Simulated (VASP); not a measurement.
# Which magnetic order does Dysprosium take?, part 3 of 3

Aim: compare collinear orders of Dysprosium. The start is a cell from a database of measured crystal structures.

VASP 6.6.1, plane waves and PAW; the level of theory is named at each step.

So far, largest spin moment in the PAW sphere (μB): step 2 (magnetic order, start order fm, signs ++++, PBE, from parallel moments) 4.67; step 3 (magnetic order, start order AFM 1, signs ++--, PBE, from moments of both signs) 4.58; step 4 (magnetic order, start order AFM 2, signs +--+, PBE, from moments of both signs) 4.58; step 5 (magnetic order, start order AFM 3, signs +-+-, PBE, from moments of both signs) 4.57.

### 7. No spin polarisation

This step: PBE, no spin polarisation; plane waves and PAW (Dy) (VASP 6.6.1).

A run without spin shows what magnetism as such gains.

File INCAR:

```
SYSTEM = Dy
PREC = Accurate
ENCUT = 410
EDIFF = 1E-06
NELM = 150
ISMEAR = 0
SIGMA = 0.1
LREAL = .FALSE.
ALGO = Normal
GGA = PE
NBANDS = 49
LASPH = .TRUE.
LORBIT = 11
LWAVE = .FALSE.
LCHARG = .FALSE.
AMIX = 0.2
BMIX = 1E-04
AMIX_MAG = 0.8
BMIX_MAG = 1E-04
```

File POSCAR:

```
Dy
1.0
    7.1806000000      0.0000000000      0.0000000000
   -1.7951500000      3.1092910072      0.0000000000
    0.0000000000      0.0000000000      5.6475000000
Dy
4
Direct
    0.3333333334      0.3333333333      0.7500000000
    0.8333333334      0.3333333333      0.7500000000
    0.1666666667      0.6666666667      0.2500000000
    0.6666666667      0.6666666667      0.2500000000
```

File KPOINTS:

```
Automatic mesh
0
Gamma
6 6 3
0 0 0
```

PAW data sets: Dy (PBE family, release 64).

Run with:

```
$ mpirun -np 1 vasp_std
```

Output:

```text
[... set-up lines as in an earlier step ...]
 entering main loop
       N       E                     dE             d eps       ncg     rms          rms(c)
DAV:   1     0.801313339474E+03    0.80131E+03   -0.19281E+04  4040   0.649E+03
DAV:   2     0.253023859198E+03   -0.54829E+03   -0.49588E+03  4776   0.894E+02
DAV:   3     0.301670027236E+02   -0.22286E+03   -0.21819E+03  4518   0.335E+02
DAV:   4    -0.524275682435E+01   -0.35410E+02   -0.33770E+02  5472   0.130E+02
[...]
DAV:   8    -0.167553636745E+02    0.34759E+00   -0.48005E+00  6085   0.449E+01    0.134E+01
DAV:   9    -0.190372846431E+02   -0.22819E+01   -0.76367E+00  6006   0.444E+01    0.134E+01
DAV:  10    -0.243707568801E+02   -0.53335E+01   -0.10656E+01  5943   0.576E+01    0.147E+01
[... 117 further cycles ...]
DAV: 128    -0.231387484125E+02    0.19067E+01   -0.86088E+00  5622   0.509E+01    0.147E+01
DAV: 129    -0.250242981409E+02   -0.18855E+01   -0.14975E+01  5688   0.562E+01    0.185E+01
DAV: 130    -0.231058023650E+02    0.19185E+01   -0.86987E+00  5524   0.513E+01    0.149E+01
DAV: 131    -0.249780318129E+02   -0.18722E+01   -0.14940E+01  5814   0.565E+01    0.164E+01
[...]
DAV: 135    -0.251076512201E+02   -0.18253E+01   -0.16034E+01  5639   0.570E+01    0.158E+01
DAV: 136    -0.233572871182E+02    0.17504E+01   -0.78997E+00  5555   0.512E+01    0.146E+01
DAV: 137    -0.250328680018E+02   -0.16756E+01   -0.15505E+01  5829   0.570E+01    0.134E+01
 hard stop encountered!  aborting job ...
 -----------------------------------------------------------------------------
|                                                                             |
|           W    W    AA    RRRRR   N    N  II  N    N   GGGG   !!!           |
|           W    W   A  A   R    R  NN   N  II  NN   N  G    G  !!!           |
|           W    W  A    A  R    R  N N  N  II  N N  N  G       !!!           |
|           W WW W  AAAAAA  RRRRR   N  N N  II  N  N N  G  GGG   !            |
|           WW  WW  A    A  R   R   N   NN  II  N   NN  G    G                |
|           W    W  A    A  R    R  N    N  II  N    N   GGGG   !!!           |
|                                                                             |
|     The electronic self-consistency was not achieved in the given           |
|     number of steps (NELM). The forces and other quantities evaluated       |
|     might not be reliable so examine the results carefully. If you find     |
|     spurious results, we suggest increasing NELM, if you were close to      |
|     convergence or switching to a different ALGO or adjusting the           |
|     density mixing parameters otherwise.                                    |
|                                                                             |
 -----------------------------------------------------------------------------

 soft stop encountered!  aborting job ...
   1 F= -.25032868E+02 E0= -.24833221E+02  d E =-.399295E+00
 deleting file STOPCAR
```

Run time: 15 min. Hardware: 1 MPI rank of Intel Xeon 6975P-C (Granite Rapids), shared host; peak memory 0.26 GiB.

The run was stopped at its time limit, and its numbers are not used.

### 8. Summary

This step: collinear magnetic orders, PBE; plane waves and PAW (VASP 6.6.1).

No new run; the numbers come from the runs before.

Numbers from this step:

```
mean moment in the lowest run : 4.572 μB
nearest-neighbour exchange    : -8.953 meV
```

Orders, by row:

```
order  signs  energy above the lowest (meV/magnetic atom)  total moment (μB)  mean moment on carriers (μB)  gap on the mesh (eV)  signs at the end, of the atoms given a moment
   fm   ++++                                        77.39              19.59                         4.673                     0                                           ++++
afm 1   ++--                                         1.89                  0                         4.584                     0                                           ++--
afm 2   +--+                                         3.87                  0                          4.58                     0                                           +--+
afm 3   +-+-                                            0                  0                         4.572                     0                                           +-+-
```

E = E0 - sum over pairs, each once, of J e_i.e_j with unit vectors; J > 0 favours parallel moments; fitted to the orders that kept their signs. Exchange, by row:

```
 pair  distance in the start cell (Å)  J (meV)
Dy-Dy                             3.5   -8.953
Dy-Dy                            3.59   -9.426
Dy-Dy                            5.02    -3.63
```

### 9. Magnetic order, other settings

This step: PBE, spin-polarised, from parallel moments; plane waves and PAW (Dy) (VASP 6.6.1).

The run is repeated with some settings moved, to see what they change.

File INCAR:

```
SYSTEM = Dy
PREC = Normal
ENCUT = 410
EDIFF = 1E-05
NELM = 120
ISMEAR = 1
SIGMA = 0.3
LREAL = .FALSE.
ALGO = Fast
GGA = PE
NBANDS = 63
ISPIN = 2
MAGMOM = 5 5 5 5
LASPH = .TRUE.
LMAXMIX = 6
AMIX = 0.2
BMIX = 1E-04
AMIX_MAG = 0.8
BMIX_MAG = 1E-04
LORBIT = 11
LWAVE = .FALSE.
LCHARG = .FALSE.
```

POSCAR is that of step 7.

KPOINTS is that of step 7.

Run with:

```
$ mpirun -np 1 vasp_std
```

Output:

```text
[... set-up lines as in an earlier step ...]
 entering main loop
       N       E                     dE             d eps       ncg     rms          rms(c)
DAV:   1     0.810414383498E+03    0.81041E+03   -0.16920E+04 11858   0.512E+03
DAV:   2     0.228029161341E+03   -0.58239E+03   -0.48244E+03 12593   0.812E+02
DAV:   3     0.243609867217E+02   -0.20367E+03   -0.18949E+03 10040   0.255E+02
DAV:   4    -0.167242145829E+02   -0.41085E+02   -0.38512E+02 13730   0.110E+02
[...]
RMM:  38    -0.300116168235E+02    0.81149E-01   -0.36482E-01 15337   0.572E+00    0.228E+02
RMM:  39    -0.299308804529E+02    0.80736E-01   -0.39830E-01 15385   0.579E+00    0.241E+02
RMM:  40    -0.298558060019E+02    0.75074E-01   -0.50917E-01 15261   0.585E+00    0.251E+02
WARNING in EDDRMM: call to ZHEGV failed, returncode =   6  3     36
RMM:  41    -0.297753719933E+02    0.80434E-01   -0.47946E-01 15246   0.587E+00    0.261E+02
RMM:  42    -0.296952547607E+02    0.80117E-01   -0.54601E-01 15215   0.591E+00    0.270E+02
RMM:  43    -0.296104709123E+02    0.84784E-01   -0.54095E-01 14752   0.593E+00    0.280E+02
RMM:  44    -0.295335087498E+02    0.76962E-01   -0.61676E-01 14758   0.594E+00    0.267E+02
RMM:  45    -0.294658228045E+02    0.67686E-01   -0.63475E-01 14910   0.576E+00    0.272E+02
RMM:  46    -0.294145560489E+02    0.51267E-01   -0.82471E-01 14634   0.576E+00    0.272E+02
RMM:  47    -0.293536224091E+02    0.60934E-01   -0.69839E-01 14746   0.571E+00    0.275E+02
WARNING in EDDRMM: call to ZHEGV failed, returncode =   8  4     25
WARNING in EDDRMM: call to ZHEGV failed, returncode =   6  3     36
RMM:  48    -0.293003902351E+02    0.53232E-01   -0.82388E-01 14716   0.570E+00    0.275E+02
RMM:  49    -0.292408753614E+02    0.59515E-01   -0.73664E-01 14818   0.567E+00    0.276E+02
RMM:  50    -0.291825104634E+02    0.58365E-01   -0.72590E-01 14588   0.560E+00    0.277E+02
RMM:  51    -0.291400494895E+02    0.42461E-01   -0.75047E-01 15903   0.569E+00    0.273E+02
WARNING in EDDRMM: call to ZHEGV failed, returncode =   8  4     31
RMM:  52    -0.290770269478E+02    0.63023E-01   -0.72177E-01 14709   0.551E+00    0.274E+02
RMM:  53    -0.290195267497E+02    0.57500E-01   -0.80075E-01 14498   0.551E+00    0.273E+02
RMM:  54    -0.289654407514E+02    0.54086E-01   -0.77366E-01 14258   0.541E+00    0.268E+02
WARNING in EDDRMM: call to ZHEGV failed, returncode =   8  4     40
RMM:  55    -0.289251053663E+02    0.40335E-01   -0.85341E-01 14454   0.531E+00    0.254E+02
RMM:  56    -0.289208104307E+02    0.42949E-02   -0.70351E-01 16029   0.582E+00    0.258E+02
RMM:  57    -0.288658435677E+02    0.54967E-01   -0.78579E-01 15803   0.550E+00    0.251E+02
RMM:  58    -0.288228173870E+02    0.43026E-01   -0.74558E-01 15774   0.520E+00    0.247E+02
[...]
RMM:  85    -0.282997942883E+02    0.12709E-01   -0.13282E-01 16108   0.294E+00    0.117E+02
RMM:  86    -0.282338350952E+02    0.65959E-01    0.26640E-02 16098   0.412E+00    0.126E+02
RMM:  87    -0.281626104151E+02    0.71225E-01    0.14561E-01 15982   0.315E+00    0.139E+02
 hard stop encountered!  aborting job ...
 [... a notice as in an earlier step ...]

 soft stop encountered!  aborting job ...
   1 F= -.28162610E+02 E0= -.28202544E+02  d E =0.119800E+00  mag=    13.4968
 deleting file STOPCAR
```

Elapsed: 15 min, on 1 MPI rank; peak memory 0.33 GiB.

The run was stopped at its time limit, and its numbers are not used.

### 10. Summary of results

| Quantity | Value |
| --- | --- |
| mean moment in the lowest run | 4.57 μB |
| nearest-neighbour exchange | -8.95 meV |

The lowest run started as afm 3 and holds 4.57 μB on average over the atoms that were given a moment; the next state, from afm 1, lies 1.9 meV a magnetic atom higher. It ends with the signs +-+- and a net moment of 0.00 μB a cell: opposed moments that cancel. The fit has as many unknowns as energies, so it is exact by construction and farther shells are lumped into these constants. On this k mesh the moments and energy differences of a metal are not converged, and no denser mesh was tried, so the order found is tentative. Only these collinear orders were tried, and their comparison leaves spin-orbit coupling out.

### Mending the failed run

The single point in step 7 didn't reach self-consistency before its time ran out. Late in its longest cycle it stood at:

```text
DAV: 135    -0.251076512201E+02   -0.18253E+01   -0.16034E+01  5639   0.570E+01    0.158E+01
DAV: 136    -0.233572871182E+02    0.17504E+01   -0.78997E+00  5555   0.512E+01    0.146E+01
DAV: 137    -0.250328680018E+02   -0.16756E+01   -0.15505E+01  5829   0.570E+01    0.134E+01
```

The new tries, beside the failed run:

| run | outcome | wall time |
| --- | --- | --- |
| first run | out of time | 15 min |
| the same settings | not converged after 150 cycles | 6.9 min |
| more electronic steps | not converged after 400 cycles | 22 min |
| gentler mixing of the density and more electronic steps | not converged after 400 cycles | 17 min |
| direct minimisation of the orbitals in place of density mixing and more electronic steps | converged after 115 cycles | 4.4 min |

The first run was on 1 MPI rank of Intel Xeon 6975P-C (Granite Rapids), shared host. The new runs used another build of VASP 6.6.1, on 4 MPI ranks of AMD EPYC (Zen 4) in a virtual machine, shared host. The input that worked differs from the first in these lines:

```diff
-NELM = 150
+NELM = 400
-ALGO = Normal
+ALGO = All
+KPAR = 4
+ISEARCH = 1
```

KPAR shares the k points among the ranks. Started by `mpirun -np 4 vasp_std`, it ends with:

```text
CGA: 113    -0.163612263070E+02   -0.14459E-05   -0.14484E-05  1568   0.716E-05  -0.165E-06
 gam= 0.838 g(H,U,f)=  0.648E-05 0.555E-06 0.125E-06 ort(H,U,f) =-0.352E-06 0.162E-06 0.249E-07
 gam= 0.838 trial= 0.291  step=  0.2971 mean=  0.2915
CGA: 114    -0.163612273461E+02   -0.10392E-05   -0.10423E-05  1568   0.137E-04  -0.107E-05
 gam= 1.915 g(H,U,f)=  0.682E-05 0.551E-05 0.137E-05 ort(H,U,f) = 0.933E-06-0.159E-05-0.412E-06
 gam= 1.915 trial= 0.292  step=  0.1640 mean=  0.2920
CGA: 115    -0.163612282590E+02   -0.91290E-06   -0.95537E-06  1568   0.659E-05   0.674E-06
 gam= 0.481 g(H,U,f)=  0.593E-05 0.542E-06 0.117E-06 ort(H,U,f) =-0.298E-06 0.799E-06 0.173E-06
 gam= 0.481 trial= 0.279  step=  0.1594 mean=  0.2792
 final diagonalization occupied
```

Among its results: energy -15.9563 eV; no gap; pressure -0.88 GPa.

[Lines on the potential files, build, host, timing and source positions are cut from VASP's logs without a mark.]

[Logs are printed without paths, hosts, clocks, repeated set-up lines and the standing remarks that a program may print on its own settings, such as how far it seeks lower states.]

[Hosts, paths, dates, database ids (printed as entryN), source tags and the programs' standing remarks are cut or masked in the printed files.]

[Runs that stopped without an error message from VASP are left out.]

[In band tables of VASP the shares of atoms and orbitals are scaled to a sum of 1 inside the atoms' spheres.]
